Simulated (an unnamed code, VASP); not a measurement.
**Two plane-wave programs on MgO**

```
Mg O
1.0
     3.25443    0.00000    0.00000
    -1.62721    2.81842    0.00000
     0.00000    0.00000    5.14762
Mg O
2 2
Direct
  0.33333 0.66667 0.00216
  0.66667 0.33333 0.50216
  0.33333 0.66667 0.40244
  0.66667 0.33333 0.90244
```

Alike in both runs: task single point; functional LDA; k mesh 9 × 9 × 6; occupations gaussian, width 0.05 eV; no spin polarisation.

|  | VASP | unnamed code |
| --- | --- | --- |
| version | VASP 6.6.1 | unnamed code |
| potentials or method | VASP PAW LDA potentials, release 64 (Mg_sv, O), cutoff 600 eV | scalar-relativistic, plane waves, PAW |
| valence electrons in the cell | 32 | 32 |

The unnamed code gave:

- gap on the k mesh at the Fermi level (eV): 3.44
- least direct gap on the mesh (eV): 3.44
- rms of the force components (eV/Å): 0.247

Task: Which values does VASP return?

Result: gap on the k mesh at the Fermi level (eV): 3.45; least direct gap on the mesh (eV): 3.45; rms of the force components (eV/Å): 0.252.

LDA's correlation is that of Perdew and Zunger in VASP and of Perdew and Wang (1992) in the unnamed code. Atom by atom the forces differ by 0.005 eV/Å (rms over components).

Noted on VASP's run: the cutoff is short for stress, so the pressure is rough.

Refining the calculation:

A setting needs another look in the VASP run above. ENCUT = 600 eV leaves little margin over the default cutoff (ENMAX) of the Mg_sv potential. An incomplete basis shows most in the stress, where it acts as a false pressure (Pulay stress), and so also in a relaxed cell. The usual choice for stresses is about 1.3 times the largest ENMAX.

The run was repeated with this line in the INCAR, all else as before:

```
ENCUT = 650
```

|  | first run | second run |
| --- | --- | --- |
| pressure (GPa) | -3.01 | -3.32 |
| gap on the k mesh (eV) | 3.45 | 3.45 |
| largest force on an atom (eV/Å) | 0.436 | 0.437 |

With the change the pressure falls by 0.31 GPa. As far as this setting goes, the second run's values are the better ones. The other settings and the input cell are as before, and weren't tested.

Both runs used VASP 6.6.1, the later one in a build with local bug fixes that don't change this comparison.

Command lines:

- VASP: `mpirun -np 1 vasp_std > vasp.out`
- unnamed code: `dft run input.yaml --threads 1 --pin off --max-ram 1228MiB --backend cpu --events-out ev --progress --plain --runs-dir out`
